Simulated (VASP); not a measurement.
# Ru (P6_3/mmc) in VASP: further runs

Ru is run at these levels: PBE; tasks: vibrations by perturbation theory.

Program: VASP 6.6.1. These are calculated values, not measurements. Logs are shortened: lines on timing, memory, paths and dates and some standing lists are left out, and cuts for length are marked.

### Step 1. The cell of the first run

It takes space group P6_3/mmc (No. 194, hexagonal). The conventional cell has a = 2.722 Å, b = 2.722 Å, c = 4.297 Å, α = 90.00°, β = 90.00°, γ = 120.00°. Ru (site symmetry -6m2) has 12 Ru at 2.66 to 2.72 Å within 3.5 Å.

### Step 2. Vibrations by perturbation theory, PBE

Input file INCAR:

```
  PREC = Accurate
  ENCUT = 500
  EDIFF = 1E-8
  ISMEAR = -1
  SIGMA = 0.15
  LREAL = F
  LASPH = T
  NELM = 120
  ALGO = Normal
  ISIF = 2
  LWAVE = F
  LCHARG = F
  GGA = PE
  IBRION = 8
  NSW = 1
  GGA_COMPAT = F
```

Input file KPOINTS:

```
regular mesh
0
Gamma
  18 18 10
```

Input file POSCAR:

```
Ru
1.0
    2.7222232901      0.0000000000      0.0000000000
   -1.3611116451      2.3575145240      0.0000000000
    0.0000000000      0.0000000000      4.2973136336
Ru
2
Direct
    0.3333333333      0.6666666667      0.2500000000
    0.6666666667      0.3333333333      0.7500000000
```

Potentials or basis: VASP PAW PBE potentials, release 64 (Ru_pv).

Started as:

```
> cat potpaw_PBE.64/Ru_pv/POTCAR > POTCAR
> mpirun -np 1 vasp_std > vasp.out
```

OUTCAR:

```text
PREC = Accurate
   ENCUT = 500
   EDIFF = 1E-8
   ISMEAR = -1
   LREAL = F
   LASPH = T
   NELM = 120
   ISIF = 2
   GGA = PE
   IBRION = 8
   NSW = 1

 ion  position               nearest neighbor table
   1  0.333  0.667  0.250-   2 2.66   2 2.66   2 2.66   2 2.66   2 2.66   2 2.66
   2  0.667  0.333  0.750-   1 2.66   1 2.66   1 2.66   1 2.66   1 2.66   1 2.66

  LATTYP: Found a hexagonal cell.
 ALAT       =     2.7222232901
 C/A-ratio  =     1.5786043890

  Lattice vectors:

 A1 = (   2.7222232901,   0.0000000000,   0.0000000000)
 A2 = (  -1.3611116451,   2.3575145240,   0.0000000000)
 A3 = (   0.0000000000,   0.0000000000,   4.2973136336)

Analysis of symmetry for initial positions (statically):
=====================================================================
 Subroutine PRICEL returns:
 Original cell was already a primitive cell.

 Routine SETGRP: Setting up the symmetry group for a
 hexagonal supercell.

 Subroutine GETGRP returns: Found 24 space group operations
 (whereof 12 operations were pure point group operations)
 out of a pool of 24 trial point group operations.

The static configuration has the point symmetry D_3d.
 The point group associated with its full space group is D_6h.

Analysis of symmetry for dynamics (positions and initial velocities):
=====================================================================
 Subroutine PRICEL returns:
 Original cell was already a primitive cell.

 Routine SETGRP: Setting up the symmetry group for a
 hexagonal supercell.

 Subroutine GETGRP returns: Found 24 space group operations
 (whereof 12 operations were pure point group operations)
 out of a pool of 24 trial point group operations.

The dynamic configuration has the point symmetry D_3d.
 The point group associated with its full space group is D_6h.

 Subroutine INISYM returns: Found 24 space group operations
 (whereof 12 operations are pure point group operations),
 and found     1 'primitive' translations

----------------------------------------------------------------------------------------

                                     Primitive cell

  volume of cell :      27.5788

  direct lattice vectors                    reciprocal lattice vectors
     2.722223290  0.000000000  0.000000000     0.367346795  0.212087771  0.000000000
    -1.361111645  2.357514524  0.000000000     0.000000000  0.424175542  0.000000000
     0.000000000  0.000000000  4.297313634     0.000000000  0.000000000  0.232703518

  length of vectors
     2.722223290  2.722223290  4.297313634     0.424175542  0.424175542  0.232703518

  position of ions in fractional coordinates (direct lattice)
     0.333333333  0.666666667  0.250000000
     0.666666667  0.333333333  0.750000000

  ion indices of the primitive-cell ions
   primitive index   ion index
                 1           1
                 2           2

----------------------------------------------------------------------------------------

 KPOINTS: regular mesh

Automatic generation of k-mesh.
 Grid dimensions read from file:
 generate k-points for:   18   18   10

 Generating k-lattice:

  Cartesian coordinates                     Fractional coordinates (reciprocal lattice)
     0.020408155  0.011782654  0.000000000     0.055555556 -0.000000000  0.000000000
     0.000000000  0.023565308  0.000000000     0.000000000  0.055555556  0.000000000
     0.000000000  0.000000000  0.023270352     0.000000000  0.000000000  0.100000000

  Length of vectors
     0.023565308  0.023565308  0.023270352

  Shift w.r.t. Gamma in fractional coordinates (k-lattice)
     0.000000000  0.000000000  0.000000000

 Subroutine IBZKPT returns following result:
 ===========================================

 Found    222 irreducible k-points:

 Following reciprocal coordinates:
            Coordinates               Weight
  0.000000  0.000000  0.000000      1.000000
  0.055556  0.000000  0.000000      6.000000
  0.111111  0.000000  0.000000      6.000000
  0.166667  0.000000  0.000000      6.000000
  0.222222  0.000000  0.000000      6.000000
  0.277778  0.000000  0.000000      6.000000
[... 16 lines left out ...]
  0.333333  0.111111  0.000000     12.000000
  0.388889  0.111111  0.000000     12.000000
 [... further k-points ...]
[... 18 lines left out ...]
   EDIFF  = 0.1E-07   stopping-criterion for ELM
   LREAL  =      F    real-space projection
   EDIFFG = 0.1E-06   stopping-criterion for IOM
   NSW    =      1    number of steps for IOM
   IBRION =      8    ionic relax: 0-MD 1-quasi-New 2-CG
   NFREE  =      0    steps in history (QN), initial steepest desc. (CG)
   ISIF   =      2    stress and relaxation
   ISYM   =      2    0-nonsym 1-usesym 2-fastsym
   POTIM  = 0.5000    time-step for ionic-motion
   TEBEG  =    0.0;   TEEND  =   0.0 temperature during run
   PSTRESS=    0.0 pullay stress
   NELECT =      28.0000    total number of electrons
   NUPDOWN=      -1.0000    fix difference up-down
   EMIN   =  10.00;   EMAX   =-10.00  energy-range for DOS
   EFERMI =   0.00;   METHOD = LEGACY
   ISMEAR =    -1;   SIGMA  =   0.15  broadening in eV -4-tet -1-fermi 0-gaus
   EFERMI_NEDOS =   21; number of points for ismear=-14 and -15
   IALGO  =     38    algorithm
   IMIX   =      4    mixing-type and parameters
     AMIX     =   0.40;   BMIX     =  1.00
     AMIX_MAG =   1.60;   BMIX_MAG =  1.00
  volume/ion in A,a.u.               =      13.79        93.06
  Fermi-wavevector in a.u.,A,eV,Ry     =   1.645391  3.109338 36.835210  2.707312
  Thomas-Fermi vector in A             =   2.735196
   LORBIT       =      0    0 simple, 1 ext, 2 COOP (PROOUT), +10 PAW based schemes
   GGA     = PE    functional components
   LHFCALC =     F    Hartree Fock is set to
   AEXX    =    0.0000 exact exchange contribution
   IVDW    =     0    specifies the selected vdW correction
   LEPSILON=     F    determine dielectric tensor
   LRPA    =     F    only Hartree local field effects (RPA)
 non-spin polarized calculation
  energy-cutoff  :      500.00
  volume of cell :       27.58
 maximum number of plane-waves:       732
 NGX is ok and might be reduce to    20
   NGX =  9   NGY =  9   NGZ = 15

--------------------------------------- Ionic step        1  -------------------------------------------

 number of electron      28.0000013 magnetization

 Free energy of the ion-electron system (eV)
  ---------------------------------------------------
  ext. energy  EPLUGINS =         0.00000000
  ---------------------------------------------------
  free energy    TOTEN  =       -18.53130482 eV

  energy without entropy =      -18.40292976  energy(sigma->0) =      -18.46711729

 E-fermi :  12.5724     XC(G=0): -14.0228

 val. band max:       12.5693075738   @ k =   0.0000   0.0000   0.2000
 cond. band min:      12.5731329350   @ k =   0.2222   0.1111   0.1000
 fundamental gap:      0.0038253612
 Fermi energy:        12.5724169669

 k-point     1 :       0.0000    0.0000    0.0000
  band No.  band energies     occupation
      1     -31.0305      2.00000
      2     -30.1427      2.00000
      3     -30.1427      2.00000
      4     -29.9785      2.00000
      5     -29.9785      2.00000
      6     -29.9383      2.00000
[... 481 lines left out ...]
      5     -30.2166      2.00000
      6     -30.1410      2.00000
[... 10 lines left out ...]
     17      16.2244      0.00000
     18      19.8262      0.00000

 [... further k-points ...]

------------------------ aborting loop because EDIFF is reached ----------------------------------------

  FORCE on cell =-STRESS in cart. coord.  units (eV):
  Direction    XX          YY          ZZ          XY          YZ          ZX
  --------------------------------------------------------------------------------------
  -------------------------------------------------------------------------------------
  Total       -0.0139604     -0.0139604     -0.0111690      0.0000000     -0.0000000     -0.0000000
  in kB       -0.8110206     -0.8110206     -0.6488598      0.0000000     -0.0000000     -0.0000000
  external PRESSURE =      -0.7569670 kB  Pullay stress =       0.0000000 kB

 VOLUME and BASIS-vectors are now :
 -----------------------------------------------------------------------------
  energy-cutoff  :      500.00
  volume of cell :       27.58
      direct lattice vectors                 reciprocal lattice vectors
     2.722223290  0.000000000  0.000000000     0.367346795  0.212087771  0.000000000
    -1.361111645  2.357514524  0.000000000     0.000000000  0.424175542  0.000000000
     0.000000000  0.000000000  4.297313634     0.000000000  0.000000000  0.232703518

 POSITION                                       TOTAL-FORCE (eV/Angst)
 -----------------------------------------------------------------------------------
     -0.00000      1.57168      1.07433        -0.000000     -0.000000      0.000000
      1.36111      0.78584      3.22299         0.000000      0.000000      0.000000
 -----------------------------------------------------------------------------------
    total drift:                               -0.000000      0.000000     -0.000000

  FREE ENERGIE OF THE ION-ELECTRON SYSTEM (eV)
  ---------------------------------------------------
  free  energy   TOTEN  =       -18.5313048170 eV

  energy  without entropy=      -18.4029297563  energy(sigma->0) =      -18.46711729

[... ionic steps 2 to 3 ...]

--------------------------------------- Ionic step        4  -------------------------------------------

------------------------ aborting loop because EDIFF is reached ----------------------------------------

[... ionic steps 5 to 5 ...]

--------------------------------------- Ionic step        6  -------------------------------------------

 Free energy of the ion-electron system (eV)
  ---------------------------------------------------
  ---------------------------------------------------
  free energy    TOTEN  =        -0.74004404 eV

  energy without entropy =       -0.74004404

------------------------ aborting loop because EDIFF is reached ----------------------------------------

 INTERNAL STRAIN TENSOR  FOR ION    1  DIRECTION 3   (eV/Angst):
 -----------------------------------------------------------------------------
    -0.05886  0.00000  0.00000
     0.00000 -0.05886  0.00000
     0.00000  0.00000  0.12432

 INTERNAL STRAIN TENSOR FOR ION    2 for displacements in x,y,z  (eV/Angst):
          X           Y           Z          XY          YZ          ZX
  --------------------------------------------------------------------------------
  x    -0.00000     0.00000     0.00000     2.64209     0.00000     0.00000
  y     2.64209    -2.64209     0.00000     0.00000     0.00000     0.00000
  z    -0.00000     0.00000     0.00000     0.00000     0.00000     0.00000

 SECOND DERIVATIVES (NOT SYMMETRIZED)
 ------------------------------------
               1X          1Y          1Z          2X          2Y          2Z
  1X    -6.739482    0.000000    0.000000    6.739482   -0.000000    0.000000
  1Y     0.000000   -6.739482    0.000000   -0.000000    6.739482    0.000000
  1Z     0.000000    0.000000  -11.391560   -0.000000   -0.000000   11.391560
  2X     6.739482   -0.000000    0.000000   -6.739482    0.000000    0.000000
  2Y    -0.000000    6.739482    0.000000    0.000000   -6.739482    0.000000
  2Z    -0.000000   -0.000000   11.391560    0.000000    0.000000  -11.391560

 Eigenvectors and eigenvalues of the dynamical matrix
 ----------------------------------------------------

   1 f  =    7.422431 THz    46.636512 2PiTHz  247.585662 cm-1    30.696696 meV
             X         Y         Z           dx          dy          dz
     -0.000000  1.571676  1.074328     0.000000    0.000000   -0.707107
      1.361112  0.785838  3.222985    -0.000000    0.000000    0.707107
[... 11 lines left out ...]
   4 f  =    0.000000 THz     0.000000 2PiTHz    0.000000 cm-1     0.000000 meV
             X         Y         Z           dx          dy          dz
     -0.000000  1.571676  1.074328    -0.000000   -0.000000    0.707107
      1.361112  0.785838  3.222985     0.000000    0.000000    0.707107

   5 f/i=    0.000000 THz     0.000000 2PiTHz    0.000001 cm-1     0.000000 meV
             X         Y         Z           dx          dy          dz
     -0.000000  1.571676  1.074328     0.636049   -0.308936   -0.000000
      1.361112  0.785838  3.222985     0.636049   -0.308936    0.000000

   6 f/i=    0.000000 THz     0.000000 2PiTHz    0.000001 cm-1     0.000000 meV
             X         Y         Z           dx          dy          dz
     -0.000000  1.571676  1.074328     0.308936    0.636049   -0.000000
      1.361112  0.785838  3.222985     0.308936    0.636049    0.000000

--------------------------------------------------------------------------------------------------------

 ELASTIC MODULI CONTR FROM IONIC RELAXATION (kBar)
 Direction    XX          YY          ZZ          XY          YZ          ZX
 --------------------------------------------------------------------------------
 XX         -60.1731     60.1731      0.0000      0.0000      0.0000      0.0000
 YY          60.1731    -60.1731     -0.0000      0.0000      0.0000      0.0000
 ZZ           0.0000     -0.0000     -0.0000     -0.0000      0.0000      0.0000
 XY           0.0000      0.0000     -0.0000    -60.1731      0.0000      0.0000
 YZ           0.0000      0.0000      0.0000      0.0000      0.0000      0.0000
 ZX           0.0000      0.0000      0.0000      0.0000      0.0000      0.0000
 --------------------------------------------------------------------------------
```

It took 9.2 min on 1 thread of Intel Xeon 6975P-C (Granite Rapids), shared host; peak memory 0.88 GiB.

What came out:

```
Highest phonon frequency at Γ : 248 cm⁻¹
```

Phonon frequencies in cm⁻¹ (negative: imaginary):
| q point | frequencies |
| --- | --- |
| (0.000, 0.000, 0.000) | 0 0 0 190 190 248 |

### Step 3. Vibrations by perturbation theory, PBE (14.07 Å³/atom)

This run uses another cell than the first one, of 14.07 Å³/atom.

Input file INCAR:

```
SYSTEM = Ru
PREC = Accurate
ENCUT = 500
EDIFF = 1E-8
ISMEAR = -1
SIGMA = 0.15
LREAL = .FALSE.
LASPH = .TRUE.
NELM = 120
ALGO = Normal
ISIF = 2
LWAVE = .FALSE.
LCHARG = .FALSE.
GGA = PE
NBANDS = 21
IBRION = 8
NSW = 1
GGA_COMPAT = .FALSE.
```

Input file KPOINTS:

```
regular mesh
0
G
  18 18 10
  0 0 0
```

Input file POSCAR:

```
Ru
1.0
    2.7410858611      0.0000000000      0.0000000000
   -1.3705429306      2.3738499896      0.0000000000
    0.0000000000      0.0000000000      4.3231413410
Ru
2
Direct
    0.3333333333      0.6666666667      0.2500000000
    0.6666666667      0.3333333333      0.7500000000
```

Potentials or basis: VASP PAW PBE potentials, release 64 (Ru_pv).

Started as:

```
> cat potpaw_PBE.64/Ru_pv/POTCAR > POTCAR
> mpirun -np 1 vasp_std > vasp.out
```

OUTCAR:

```text
SYSTEM = Ru
   PREC = Accurate
   ENCUT = 500
   EDIFF = 1E-8
   ISMEAR = -1
   LREAL = .FALSE.
   LASPH = .TRUE.
   NELM = 120
   ISIF = 2
   GGA = PE
   IBRION = 8
   NSW = 1

 ion  position               nearest neighbor table
   1  0.333  0.667  0.250-   2 2.68   2 2.68   2 2.68   2 2.68   2 2.68   2 2.68
   2  0.667  0.333  0.750-   1 2.68   1 2.68   1 2.68   1 2.68   1 2.68   1 2.68

  LATTYP: Found a hexagonal cell.
 ALAT       =     2.7410858611
 C/A-ratio  =     1.5771637811

  Lattice vectors:

 A1 = (   2.7410858611,   0.0000000000,   0.0000000000)
 A2 = (  -1.3705429306,   2.3738499896,   0.0000000000)
 A3 = (   0.0000000000,   0.0000000000,   4.3231413410)

Analysis of symmetry for initial positions (statically):
=====================================================================
 Subroutine PRICEL returns:
[... 809 lines left out ...]
------------------------ aborting loop because EDIFF is reached ----------------------------------------

 INTERNAL STRAIN TENSOR  FOR ION    1  DIRECTION 3   (eV/Angst):
 -----------------------------------------------------------------------------
    -0.05790  0.00000  0.00000
     0.00000 -0.05790  0.00000
     0.00000 -0.00000  0.12205

 INTERNAL STRAIN TENSOR FOR ION    2 for displacements in x,y,z  (eV/Angst):
          X           Y           Z          XY          YZ          ZX
  --------------------------------------------------------------------------------
  x    -0.00000     0.00000    -0.00000     2.32388     0.00000     0.00000
  y     2.32388    -2.32388     0.00000     0.00000     0.00000     0.00000
  z     0.00000     0.00000    -0.00000     0.00000     0.00000     0.00000

 SECOND DERIVATIVES (NOT SYMMETRIZED)
 ------------------------------------
               1X          1Y          1Z          2X          2Y          2Z
  1X    -6.329702    0.000000    0.000000    6.329702   -0.000000    0.000000
  1Y     0.000000   -6.329702    0.000000   -0.000000    6.329702    0.000000
  1Z     0.000000    0.000000  -10.113695   -0.000000    0.000000   10.113695
  2X     6.329702   -0.000000    0.000000   -6.329702    0.000000    0.000000
  2Y    -0.000000    6.329702    0.000000    0.000000   -6.329702    0.000000
  2Z    -0.000000    0.000000   10.113695    0.000000    0.000000  -10.113695

 Eigenvectors and eigenvalues of the dynamical matrix
 ----------------------------------------------------

   1 f  =    6.993740 THz    43.942967 2PiTHz  233.286071 cm-1    28.923773 meV
             X         Y         Z           dx          dy          dz
     -0.000000  1.582567  1.080785     0.000000    0.000000   -0.707107
      1.370543  0.791283  3.242356    -0.000000    0.000000    0.707107
[... 21 lines left out ...]
   6 f  =    0.000000 THz     0.000000 2PiTHz    0.000000 cm-1     0.000000 meV
             X         Y         Z           dx          dy          dz
     -0.000000  1.582567  1.080785    -0.000000    0.000000    0.707107
      1.370543  0.791283  3.242356     0.000000    0.000000    0.707107

--------------------------------------------------------------------------------------------------------

 ELASTIC MODULI CONTR FROM IONIC RELAXATION (kBar)
 Direction    XX          YY          ZZ          XY          YZ          ZX
 --------------------------------------------------------------------------------
 XX         -48.5937     48.5937     -0.0000      0.0000      0.0000     -0.0000
 YY          48.5937    -48.5937      0.0000      0.0000      0.0000     -0.0000
 ZZ          -0.0000      0.0000     -0.0000      0.0000      0.0000      0.0000
 XY           0.0000      0.0000      0.0000    -48.5937      0.0000      0.0000
 YZ           0.0000      0.0000      0.0000      0.0000      0.0000      0.0000
 ZX          -0.0000     -0.0000      0.0000      0.0000      0.0000     -0.0000
 --------------------------------------------------------------------------------
```

Wall time 10 min (1 thread of Intel Xeon 6975P-C (Granite Rapids), shared host); peak memory 0.98 GiB.

Results:

| Quantity | Value |
| --- | --- |
| Highest phonon frequency at Γ | 233 cm⁻¹ |

Phonon frequencies in cm⁻¹ (negative: imaginary):
```tsv
q point	frequencies
(0.000, 0.000, 0.000)	0 0 0 185 185 233
```

Caveat: the cell stands under pressure or tension, which shifts response properties.

A second look at the settings:

There is a warning in the output of one of the VASP runs behind these results (Ru, PBE, 18×18×10 mesh):

```
Your highest band is occupied at some k-points! Unless you are
performing a calculation for an insulator or semiconductor, without
unoccupied bands, you have included TOO FEW BANDS!! Please increase
the parameter NBANDS in file INCAR to ensure that the highest band
is unoccupied at all k-points. It is always recommended to include
a few unoccupied bands to accelerate the convergence of
molecular-dynamics runs (even for insulators or semiconductors),
since the presence of unoccupied bands improves wavefunction
prediction and helps to suppress 'band-crossings'.
```

With 18 bands the highest one wasn't always empty. A run without an empty band can't tell whether further states should be occupied, and if they should, its results are off.

So the calculation was run again with this line in the INCAR, and nothing else changed:

```
NBANDS = 26
```

The warning no longer appears.

|  | first run | second run |
| --- | --- | --- |
| highest mode of the calculated cell (cm⁻¹) | 248 | 248 |

Here the values hardly move, which could only be known by checking.

Both runs used VASP 6.6.1, the later one in a build with local bug fixes. The second took 10 min on one core of an Intel Xeon Platinum 8259CL, on a shared host.
